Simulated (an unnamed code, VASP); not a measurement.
# Co (linear Co chain, spacing 2.438 A) in two plane-wave programs

Aim: how closely do two programs agree when they are given the same cell, functional and k mesh? Valence electrons are named where the data sets of a main pair hold unlike numbers.

Method: plane waves, with VASP 6.6.1 beside it; PBE, in the unnamed code.

In doubt: warnings of the run leave room for a lower electronic state (step 3), so energies may not be the lowest and differences between runs may mislead.

### Step 1. Starting point

The cell holds 2 atoms: 2 Co. Its edges and angles: a = 12.000 Å, b = 12.000 Å, c = 4.876 Å, α = 90.0°, β = 90.0°, γ = 90.0°. It derives from Co (linear Co chain, spacing 2.438 A), repeated 1×1×2. Model lattice. Vacuum lies along a and b. The structure's axis is c.

Coordinates:

```
Co
1.0
    12.00000    0.00000    0.00000
     0.00000   12.00000    0.00000
     0.00000    0.00000    4.87600
Co
2
Direct
  0.50000 0.50000 0.00000
  0.50000 0.50000 0.50000
```

### Step 2. VASP: single point, PBE

A single point takes one fixed geometry, so differences don't come from the geometry; what else differs is listed under the comparison.

Lines of VASP's logs that name or quote its potential files are left out.

File INCAR:

```
SYSTEM = Co
PREC = Normal
ENCUT = 350
EDIFF = 1E-06
NELM = 150
ISMEAR = 1
SIGMA = 0.05
LREAL = .FALSE.
ALGO = Normal
GGA = PE
NBANDS = 18
ISPIN = 2
MAGMOM = 2 2
LASPH = .TRUE.
LMAXMIX = 4
LORBIT = 11
LWAVE = .FALSE.
LCHARG = .TRUE.
NCORE = 2
AMIX = 0.2
BMIX = 1E-04
AMIX_MAG = 0.8
BMIX_MAG = 1E-04
```

File POSCAR:

```
Co
1.0
   12.0000000000      0.0000000000      0.0000000000
    0.0000000000     12.0000000000      0.0000000000
    0.0000000000      0.0000000000      4.8760000000
Co
2
Direct
    0.5000000000      0.5000000000      0.0000000000
    0.5000000000      0.5000000000      0.5000000000
```

File KPOINTS:

```
Automatic mesh
0
Gamma
1 1 9
0 0 0
```

The projector-augmented-wave data sets are Co (PBE family, release 64).

On the command line:

```console
> mpirun -np 2 vasp_std
```

Numbers of over 12 decimals in the logs are rounded to 6 here.

The program printed:

```text
[banner, memory and clock lines left out]
running    2 mpi-ranks, on    1 nodes
 distrk:  each k-point on    2 cores,    1 groups
 distr:  one band on    2 cores,    1 groups

 POSCAR found type information on POSCAR Co
 POSCAR found :  1 types and       2 ions
 LDA part: xc-table for (Slater+PW92), standard interpolation
 POSCAR, INCAR and KPOINTS ok, starting setup
 FFT: planning ... GRIDC
 FFT: planning ... GRID_SOFT
 FFT: planning ... GRID
 WAVECAR not read
 entering main loop
       N       E                     dE             d eps       ncg     rms          rms(c)
DAV:   1     0.750227085966E+02    0.75023E+02   -0.33805E+03   360   0.450E+02
DAV:   2     0.223957189922E+00   -0.74799E+02   -0.65476E+02   394   0.139E+02
DAV:   3    -0.742400694491E+01   -0.76480E+01   -0.69763E+01   418   0.516E+01
DAV:   4    -0.769910875673E+01   -0.27510E+00   -0.27143E+00   394   0.133E+01
DAV:   5    -0.770260951170E+01   -0.35008E-02   -0.35000E-02   452   0.963E-01    0.932E+00
DAV:   6    -0.725778375039E+01    0.44483E+00   -0.35140E+00   424   0.213E+01    0.386E+00
DAV:   7    -0.728244166773E+01   -0.24658E-01   -0.83437E-02   394   0.218E+00    0.252E+00
DAV:   8    -0.728454439067E+01   -0.21027E-02   -0.36560E-02   458   0.155E+00    0.160E+00
DAV:   9    -0.727795508830E+01    0.65893E-02   -0.29592E-02   368   0.178E+00    0.646E-01
DAV:  10    -0.728148435360E+01   -0.35293E-02   -0.35256E-03   398   0.584E-01    0.256E-01
DAV:  11    -0.728159017190E+01   -0.10582E-03   -0.12721E-03   392   0.329E-01    0.862E-02
DAV:  12    -0.728157140474E+01    0.18767E-04   -0.13210E-04   400   0.117E-01    0.706E-02
DAV:  13    -0.728149238525E+01    0.79019E-04   -0.15794E-05   380   0.325E-02    0.795E-02
DAV:  14    -0.728058853845E+01    0.90385E-03   -0.11164E-04   372   0.927E-02    0.409E-02
DAV:  15    -0.728118297757E+01   -0.59444E-03   -0.67352E-05   376   0.524E-02    0.207E-02
DAV:  16    -0.728151735618E+01   -0.33438E-03   -0.34056E-05   376   0.485E-02    0.840E-03
DAV:  17    -0.728153800687E+01   -0.20651E-04   -0.23944E-06   360   0.133E-02    0.357E-03
DAV:  18    -0.728154003769E+01   -0.20308E-05   -0.99517E-07   342   0.858E-03    0.111E-03
DAV:  19    -0.728154011708E+01   -0.79386E-07   -0.49800E-08   280   0.208E-03
   1 F= -.72815401E+01 E0= -.72819360E+01  d E =0.118766E-02  mag=     4.4442
```

OUTCAR, selected parts (step 2):

```text
ion  position               nearest neighbor table
   1  0.500  0.500  0.000-   2 2.44   2 2.44
   2  0.500  0.500  0.500-   1 2.44   1 2.44

  LATTYP: Found a simple tetragonal cell.
 ALAT       =    12.0000000000
 C/A-ratio  =     0.4063333333

 Subroutine GETGRP returns: Found 16 space group operations
 (whereof 16 operations were pure point group operations)

The static configuration has the point symmetry D_4h.

 Found      5 irreducible k-points:

   k-points           NKPTS =      5   k-points in BZ     NKDIM =      5   number of bands    NBANDS=     18

   dimension x,y,z NGX =    56 NGY =   56 NGZ =   24
   dimension x,y,z NGXF=   112 NGYF=  112 NGZF=   48

   ENCUT  =  350.0 eV  25.72 Ry    5.07 a.u.  18.31 18.31  7.44*2*pi/ulx,y,z

   NELECT =      18.0000    total number of electrons

 k-points in reciprocal lattice and weights: Automatic mesh
   0.00000000  0.00000000  0.00000000       0.111
   0.00000000  0.00000000  0.11111111       0.222
   0.00000000  0.00000000  0.22222222       0.222
   0.00000000  0.00000000  0.33333333       0.222
   0.00000000  0.00000000  0.44444444       0.222

 average (electrostatic) potential at core
       1 -92.3958       2 -92.3958

 E-fermi :  -3.9436

 spin component 1
 k-point     1 :       0.0000    0.0000    0.0000
  band No.  band energies     occupation
    ...
      7      -5.9255      1.00000
      8      -5.9252      1.00000
      9      -5.3749      1.00000
     10      -5.3281      1.00000
     11      -5.3281      1.00000
     12      -1.9393      0.00000
     13      -1.9393      0.00000
     14      -0.9235      0.00000
     15       0.1686      0.00000
     16       0.9068      0.00000
    ...

 k-point     2 :       0.0000    0.0000    0.1111
  band No.  band energies     occupation
    ...
      7      -5.9348      1.00000
      8      -5.9158      1.00000
      9      -5.4219      1.00000
     10      -5.3944      1.00000
     11      -5.3944      1.00000
     12      -1.8275      0.00000
     13      -1.8275      0.00000
     14      -1.6192      0.00000
     15       0.2452      0.00000
     16       0.9841      0.00000
    ...

 k-point     3 :       0.0000    0.0000    0.2222
  band No.  band energies     occupation
    ...
      7      -5.9627      1.00000
      8      -5.7905      1.00000
      9      -5.5709      1.00000
     10      -5.5709      1.00000
     11      -5.5638      1.00000
     12      -2.7569      0.00000
     13      -1.5097      0.00000
     14      -1.5097      0.00000
     15       0.4751      0.00000
     16       1.2162      0.00000
    ...

 k-point     4 :       0.0000    0.0000    0.3333
  band No.  band energies     occupation
    ...
      7      -6.0054      1.00000
      8      -5.8107      1.00000
      9      -5.8107      1.00000
     10      -5.8080      1.00000
     11      -5.5696      1.00000
     12      -3.8105     -0.00055
     13      -1.0196      0.00000
     14      -1.0196      0.00000
     15       0.8583      0.00000
     16       1.2827      0.00000
    ...

 k-point     5 :       0.0000    0.0000    0.4444
  band No.  band energies     occupation
    ...
      8      -6.0700      1.00000
      9      -6.0581      1.00000
     10      -6.0578      1.00000
     11      -5.2152      1.00000
     12      -4.6471      1.00000
     13      -0.3830      0.00000
     14      -0.3830      0.00000
     15       0.3869      0.00000
     16       0.3869      0.00000
     17       1.3950      0.00000
    ...

 spin component 2
 k-point     1 :       0.0000    0.0000    0.0000
  band No.  band energies     occupation
    ...
      2      -5.0246      1.00000
      3      -5.0246      1.00000
      4      -4.6209      1.00000
      5      -4.1896      1.00000
      6      -4.1894      1.00000
      7      -3.7464     -0.00000
      8      -3.7462     -0.00000
      9      -3.2740     -0.00000
     10      -3.1755     -0.00000
     11      -3.1755     -0.00000
    ...

  Total       -0.0735946     -0.0735946     -6.9445837      0.0000000      0.0000000      0.0000000
  in kB       -0.1679309     -0.1679309    -15.8463998      0.0000000      0.0000000      0.0000000
  external PRESSURE =      -5.3940872 kB  Pullay stress =       0.0000000 kB

  energy-cutoff  :      350.00
  volume of cell :      702.14
      direct lattice vectors                 reciprocal lattice vectors
    12.000000000  0.000000000  0.000000000     0.083333333  0.000000000  0.000000000
     0.000000000 12.000000000  0.000000000     0.000000000  0.083333333  0.000000000
     0.000000000  0.000000000  4.876000000     0.000000000  0.000000000  0.205086136

 POSITION                                       TOTAL-FORCE (eV/Angst)
 -----------------------------------------------------------------------------------
      6.00000      6.00000      0.00000         0.000000      0.000000      0.000000
      6.00000      6.00000      2.43800         0.000000      0.000000      0.000000
 -----------------------------------------------------------------------------------
    total drift:                                0.000000      0.000000      0.000000

  FREE ENERGIE OF THE ION-ELECTRON SYSTEM (eV)
  ---------------------------------------------------
  free  energy   TOTEN  =        -7.2815401171 eV

  energy  without entropy=       -7.2827277756  energy(sigma->0) =       -7.28193600

 total charge
# of ion       s       p       d       tot
------------------------------------------
    1        0.473   0.089   7.180   7.743
    2        0.473   0.089   7.180   7.743
--------------------------------------------------
tot          0.947   0.178  14.360  15.485

 magnetization (x)
# of ion       s       p       d       tot
------------------------------------------
    1        0.037   0.001   2.136   2.174
    2        0.037   0.001   2.136   2.174
--------------------------------------------------
tot          0.074   0.001   4.272   4.347

[... 4 further parts left out ...]
```

The magnetic state follows from one typed start and may not be the lowest.

(Continued in part 2 of 2.)

[Lines on the potential files, build, host, timing and source positions are cut from VASP's logs without a mark.]

[Logs are printed without paths, hosts, clocks, repeated set-up lines and the standing remarks that a program may print on its own settings, such as how far it seeks lower states.]

[Hosts, paths, dates, database ids (printed as entryN), source tags and the programs' standing remarks are cut or masked in the printed files.]

[VASP runs that did not converge can be left out without a line of their own.]
